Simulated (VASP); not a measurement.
# GW-BSE spectrum of NaCl, part 3 of 3

Wanted: the lowest vertical excitons of NaCl and its absorption. The cell is of the rock-salt type, one of the forms listed for this formula. The start is a cell from a database of measured crystal structures.

VASP 6.6.1, plane waves and PAW; the level of theory is named at each step.

So far, quasiparticle gap on the mesh (eV): step 4 (G0W0) 7.90.

The database entry behind the starting cell differs from later determinations by our own check (an axis about 0.4 % short against later determinations), so it need not match the best structure at ambient conditions.

### 6. Without the electron-hole attraction

This step: BSE on G0W0 on PBE, without the electron-hole attraction; plane waves and PAW (Na_sv_GW, Cl_GW) (VASP 6.6.1).

LADDER = .FALSE. removes the attraction and keeps the local fields, which shows what the attraction does.

INCAR

```
SYSTEM = NaCl
PREC = Accurate
ENCUT = 400
ISMEAR = 0
SIGMA = 0.01
LREAL = .FALSE.
GGA = PE
NBANDS = 104
ALGO = BSE
NBANDSO = 4
NBANDSV = 4
OMEGAMAX = 25
NEDOS = 1000
CSHIFT = 0.1
PRECFOCK = Fast
LWAVE = .FALSE.
LCHARG = .FALSE.
ENCUTGW = 100
ANTIRES = 0
LADDER = .FALSE.
```

POSCAR

```
NaCl
1.0
    0.0000000000      2.8100000000      2.8100000000
    2.8100000000      0.0000000000      2.8100000000
    2.8100000000      2.8100000000      0.0000000000
Na Cl
1 1
Direct
    0.0000000000      0.0000000000      0.0000000000
    0.5000000000      0.5000000000      0.5000000000
```

KPOINTS

```
Automatic mesh
0
Gamma
6 6 6
0 0 0
```

The projector-augmented-wave data sets are Na_sv_GW and Cl_GW (PBE family, release 64).

The run is started by

```sh
$ mpirun -np 8 vasp_std
```

Output:

```text
[banner, memory and clock lines left out]
 LDA part: xc-table for (Slater+PW92), standard interpolation
 found WAVECAR, reading the header
 POSCAR, INCAR and KPOINTS ok, starting setup
 FFT: planning ... GRIDC
 FFT: planning ... GRID_SOFT
 FFT: planning ... GRID
 reading WAVECAR
 the WAVECAR file was read successfully
 initial charge from wavefunction
 available memory per node:     60.66 GB, setting MAXMEM to     62114

 Doing            0  frequencies on each core in blocks of            0
 parallelization over k-points
 Using distributed matrix
 Using distributed eigensolver
 allocating two-electron 4 orbital integral table    4    4    4    4
 BSE setting up matrix
 available memory per node:     60.55 GB, setting MAXMEM to     62000
 Calculate matrix elements of the BSE Hamiltonian:
 Workload is divided into blocks of two-electron 4 orbital integrals computed in
  parallel.
 Each block/integral has dimensions  of (   4,   4,   4,   4) orbitals
 Total number of blocks/integrals:                23436
 Number of spins:                                     1
 Number of kpoints:                                 216
 Spin channel:                                        1
  Number of blocks of unoccupied bands:               1
  Number of blocks of occupied bands:                 1
 Number of rows/columns of blocks:                  216

                                                        Time (sec)
               Integrals                 Ranks       Real         CPU
  [         1 -       1728/     23436]     8         1.55        0.00
  [      1729 -       3456/     23436]     8         3.16        0.00
  [      3457 -       5184/     23436]     8         4.50        0.00
  [      5185 -       6912/     23436]     8         5.98        0.00
  [      6913 -       8640/     23436]     8         7.50        0.00
  [      8641 -      10368/     23436]     8         9.14        0.00
  [     10369 -      12096/     23436]     8        10.82        0.00
  [     12097 -      13824/     23436]     8        12.46        0.00
  [     13825 -      15552/     23436]     8        14.10        0.00
  [     15553 -      17280/     23436]     8        15.70        0.00
  [     17281 -      19008/     23436]     8        17.34        0.00
  [     19009 -      20736/     23436]     8        18.90        0.00
  [     20737 -      22464/     23436]     8        20.48        0.00
  [     22465 -      23328/     23436]     8        21.23        0.00
  [     23329 -      23436/     23436]     8        21.40        0.00

[... 7 parts as in an earlier step ...]
```

Run time: 34 s. Hardware: 8 MPI ranks of Intel Xeon Platinum 8259CL at 2.50GHz (Skylake/Cascade Lake), shared host; peak memory 2.2 GiB; 4.1 min of CPU time.

Parts of OUTCAR (step 6):

```text
   NELECT =      16.0000    total number of electrons

 E-fermi :   1.2815

[... 8 parts as in an earlier step ...]

[... 2 further parts left out ...]
```

This step gave:

```
lowest excitation : 7.898 eV
```

The imaginary dielectric function, xx has structure finer than the step of the table below, so its rows give means over 0.5 eV, whole bins alone (the curve runs from 0 to 25 eV). Peaks (eV: height): 10.71: 2.99, 11.14: 3.68, 12.46: 2.88, 14.76: 3.52, 15.84: 6.19, 17.67: 11.8.

From 4 filled and 4 empty bands alone, without any pair above OMEGAMAX = 25 eV, so strength is missing wherever others contribute; lines are broadened by CSHIFT, which also makes the tail under the first line. The imaginary dielectric function, xx by photon energy; means over each step:

```
photon energy (eV)  imaginary dielectric function, xx
               0.5                             6.2e-4
               1.0                            0.00126
               1.5                            0.00194
               2.0                            0.00262
               2.5                            0.00341
               3.0                            0.00428
               3.5                            0.00529
               4.0                            0.00645
               4.5                            0.00787
               5.0                            0.00962
               5.5                             0.0119
               6.0                             0.0151
               6.5                             0.0201
               7.0                             0.0295
               7.5                             0.0742
               8.0                              0.257
               8.5                              0.248
               9.0                              0.984
               9.5                              0.687
              10.0                               1.33
              10.5                               1.87
              11.0                               2.38
              11.5                               2.74
              12.0                               2.18
              12.5                               2.33
              13.0                               1.81
              13.5                               1.26
              14.0                               1.70
              14.5                               2.03
              15.0                               2.15
              15.5                               2.13
              16.0                               3.66
              16.5                               2.82
              17.0                               2.03
              17.5                               4.93
              18.0                               2.20
              18.5                              0.390
              19.0                              0.116
              19.5                             0.0660
              20.0                             0.0445
              20.5                             0.0337
              21.0                             0.0376
              21.5                             0.0281
              22.0                             0.0367
              22.5                             0.0482
              23.0                             0.0273
              23.5                             0.0479
              24.0                             0.0332
              24.5                             0.0346
```

The lowest excitation lies at 7.898 eV, +994 meV against the Tamm-Dancoff singlet. No second mesh in this session tests these energies, peaks and heights.

### 7. Independent quasiparticles

This step: BSE on G0W0 on PBE, independent quasiparticles; plane waves and PAW (Na_sv_GW, Cl_GW) (VASP 6.6.1).

With LADDER and LHARTREE off the pairs don't interact at all, so the lowest line must equal the direct gap.

INCAR: that of step 6 with these lines changed.

```diff
@@ -20 +20,2 @@
 LADDER = .FALSE.
+LHARTREE = .FALSE.
```

POSCAR is that of step 6.

KPOINTS is that of step 6.

The run is started by

```sh
$ mpirun -np 8 vasp_std
```

Output:

```text
[banner, memory and clock lines left out]
 LDA part: xc-table for (Slater+PW92), standard interpolation
 found WAVECAR, reading the header
 POSCAR, INCAR and KPOINTS ok, starting setup
 FFT: planning ... GRIDC
 FFT: planning ... GRID_SOFT
 FFT: planning ... GRID
 reading WAVECAR
 the WAVECAR file was read successfully
 initial charge from wavefunction
 available memory per node:     61.50 GB, setting MAXMEM to     62980

 Doing            0  frequencies on each core in blocks of            0
 parallelization over k-points
 Using distributed matrix
 Using distributed eigensolver
 allocating two-electron 4 orbital integral table    4    4    4    4
 BSE setting up matrix
 available memory per node:     61.52 GB, setting MAXMEM to     62996
 Calculate matrix elements of the BSE Hamiltonian:
 Workload is divided into blocks of two-electron 4 orbital integrals computed in
  parallel.
 Each block/integral has dimensions  of (   4,   4,   4,   4) orbitals
 Total number of blocks/integrals:                23436
 Number of spins:                                     1
 Number of kpoints:                                 216
 Spin channel:                                        1
  Number of blocks of unoccupied bands:               1
  Number of blocks of occupied bands:                 1
 Number of rows/columns of blocks:                  216

                                                        Time (sec)
               Integrals                 Ranks       Real         CPU
  [         1 -       1728/     23436]     8         0.35        0.00
  [      1729 -       3456/     23436]     8         0.59        0.00
  [      3457 -       5184/     23436]     8         0.77        0.00
  [      5185 -       6912/     23436]     8         0.99        0.00
  [      6913 -       8640/     23436]     8         1.22        0.00
  [      8641 -      10368/     23436]     8         1.44        0.00
  [     10369 -      12096/     23436]     8         1.66        0.00
  [     12097 -      13824/     23436]     8         1.89        0.00
  [     13825 -      15552/     23436]     8         2.13        0.00
  [     15553 -      17280/     23436]     8         2.37        0.00
  [     17281 -      19008/     23436]     8         2.60        0.00
  [     19009 -      20736/     23436]     8         2.85        0.00
  [     20737 -      22464/     23436]     8         3.08        0.00
  [     22465 -      23328/     23436]     8         3.18        0.00
  [     23329 -      23436/     23436]     8         3.20        0.00

[... 7 parts as in an earlier step ...]
```

Run time: 17 s. Hardware: 8 MPI ranks; peak memory 2.1 GiB; 2 min of CPU time.

From OUTCAR (step 7):

```text
   NELECT =      16.0000    total number of electrons

 E-fermi :   1.2815

[... 8 parts as in an earlier step ...]

[... 2 further parts left out ...]
```

This step gave:

```
lowest excitation : 7.895 eV
```

The imaginary dielectric function, xx has structure finer than the step of the table below, so its rows give means over 1 eV, whole bins alone (the curve runs from 0 to 25 eV). Peaks (eV: height): 10.6: 3.28, 11.1: 4.67, 12.0: 3.89, 12.5: 5.71, 14.1: 4.55, 14.6: 4.35, 15.5: 3.82.

From 4 filled and 4 empty bands alone, without any pair above OMEGAMAX = 25 eV, so strength is missing wherever others contribute; lines are broadened by CSHIFT, which also makes the tail under the first line. The imaginary dielectric function, xx by photon energy; means over each step:

photon energy (eV), imaginary dielectric function, xx and a bar:
```
        1       0.00 
        2       0.00 
        3       0.01 
        4       0.01 
        5       0.01 
        6       0.02 
        7       0.04 
        8       0.20 ##
        9       0.89 #######
       10       1.41 ###########
       11       3.00 #######################
       12       3.45 ##########################
       13       3.47 ###########################
       14       3.93 ##############################
       15       2.87 ######################
       16       1.31 ##########
       17       0.64 #####
       18       0.10 #
       19       0.03 
       20       0.02 
       21       0.01 
       22       0.01 
       23       0.01 
       24       0.01
```

The lowest excitation lies at 7.895 eV, +992 meV against the Tamm-Dancoff singlet. No second mesh in this session tests these energies, peaks and heights.

### 8. Summary

This step: BSE on G0W0 on PBE; plane waves and PAW (VASP 6.6.1).

No new run; the numbers come from the runs before.

Cost is wall time times ranks on a shared host, for this step alone, without the steps before it. Excitations by level:

| level | first excitation (eV) | cost (core minutes) |
| --- | --- | --- |
| BSE, Tamm-Dancoff | 6.904 | 7.07 |
| without the electron-hole attraction | 7.898 | 4.53 |
| independent quasiparticles | 7.895 | 2.24 |

### 9. Summary of results

```json
{
 "BSE, Tamm-Dancoff": "lowest vertical excitation 6.904 eV; direct gap 7.895 eV",
 "without the electron-hole attraction": "lowest vertical excitation 7.898 eV; direct gap 7.895 eV",
 "independent quasiparticles": "lowest vertical excitation 7.895 eV; direct gap 7.895 eV"
}
```

In words: The Bethe-Salpeter equation puts the lowest vertical singlet excitation at 6.904 eV, 0.99 eV below the direct gap of 7.895 eV; the states within 10 meV of it carry 72 % of the strength of the strongest such group among the lowest 40 states. The attraction moves the centre of weight of eps2 xx over the computed range by -3.62 eV against the run without the attraction. The spectra were run on one mesh, so the distance from the gap isn't shown to be converged; coarse meshes tend to overstate it. Bands, response cutoff and mesh of the GW step weren't tested in this session. Only the bands set by NBANDSO and NBANDSV form pairs, and any pair above OMEGAMAX = 25 eV is dropped, so the spectrum is that of this window; the window can cut degenerate bands. Not tabulated here, as repeats of values shown or as unfit to read for their mesh, reference level or band range: eps2 curves (empty bands); eps1 curves and static values (BSE, empty bands, independent quasiparticles, without the electron-hole attraction); line lists of runs without attraction (independent quasiparticles, without the electron-hole attraction).

### Going back to the frequency grid

The run discussed here is shown in an earlier part, not in this one.

VASP gave no warning about it, but the frequency grid of the G0W0 run is coarse. The input set NOMEGA = 48 and nothing else about the grid, which reaches 189 eV with a spacing of 1.51 eV near 10 eV. Unless CSHIFT is set, fewer frequencies also mean a wider broadening of the response, and a wide broadening shifts the quasiparticle levels.

The cure is more frequencies, with the end of the grid's dense part (OMEGAMAX) set by hand. CSHIFT is fixed as well, or the broadening would change with every grid. After a fresh ground state and empty bands, the GW step runs with these changes:

```diff
-NOMEGA = 48
+NOMEGA = 384
+MAXMEM = 1400
+OMEGAMAX = 30
+CSHIFT = 0.2
```

MAXMEM only caps each rank's memory. Started by `mpirun -np 8 vasp_std`, it gives these band edges in OUTCAR:

```text
 k-point   1 :       0.0000    0.0000    0.0000
  band No.  KS-energies  QP-energies   sigma(KS)   V_xc(KS)     V^pw_x(r,r')   Z            occupation Imag(sigma)
    ...
      8      -0.8754      -2.6539     -16.7629     -14.5356     -18.8681       0.7985       2.0000       0.0265
      9       4.2803       5.1954      -7.0999      -8.1647      -4.1182       0.8595       0.0000      -0.0298
```

One finer run alone wouldn't show convergence, so it is part of a series:

| run | NOMEGA | OMEGAMAX (eV) | CSHIFT (eV) | spacing near 10 eV (eV) | gap (eV) | wall time |
| --- | --- | --- | --- | --- | --- | --- |
| first run | 48 | default | default | 1.51 | 7.895 | 2.7 min |
| the same again | 48 | default | default | 1.51 | 7.895 | 1.9 min |
| test | 192 | 30 | 0.4 | 0.30 | 7.853 | 2.1 min |
| test | 192 | 30 | 0.2 | 0.30 | 7.857 | 2.1 min |
| rerun | 384 | 30 | 0.2 | 0.15 | 7.849 | 2.2 min |

Doubling the grid from 192 to 384 points moves the gap by 7 meV. Halving the broadening from 0.4 to 0.2 eV moves it by 4 meV. The rerun is thus converged in the frequency integration to about 0.02 eV. Differences are taken before rounding. The first run was on 8 MPI ranks of Intel Xeon Platinum 8259CL at 2.50GHz (Skylake/Cascade Lake), shared host. The new runs used another build of VASP 6.6.1, on 8 MPI ranks of AMD EPYC (Zen 3) in a virtual machine, shared host.

The Bethe-Salpeter steps read the quasiparticle levels and the screening, so they were run again on the new ones:

| step | lowest excitation, first (eV) | rerun (eV) | below the direct gap, first (eV) | below it, rerun (eV) | wall time |
| --- | --- | --- | --- | --- | --- |
| BSE, Tamm-Dancoff | 6.904 | 6.861 | 0.991 | 0.989 | 53 s → 42 s |
| without the electron-hole attraction | 7.898 | 7.852 | -0.003 | -0.003 | 34 s → 32 s |
| independent quasiparticles | 7.895 | 7.849 | 0.000 | 0.000 | 17 s → 14 s |

The quasiparticle gap on this mesh is 7.85 eV, not 7.90 eV: the first grid put it 0.05 eV too high. Anything else that rests on VASP's first quasiparticle levels still carries the first grid's error. Convergence in the bands, the response cutoff and the k mesh is a separate matter, which this test doesn't settle.

[Lines on the potential files, build, host, timing and source positions are cut from VASP's logs without a mark.]

[Logs are printed without paths, hosts, clocks, repeated set-up lines and the standing remarks that a program may print on its own settings, such as how far it seeks lower states.]

[Hosts, paths, dates, database ids (printed as entryN), source tags and the programs' standing remarks are cut or masked in the printed files.]

[Pressures printed for these runs are not shown converged in the cutoff: they can be off by several GPa and have the wrong sign.]

[In band tables of VASP the shares of atoms and orbitals are scaled to a sum of 1 inside the atoms' spheres.]
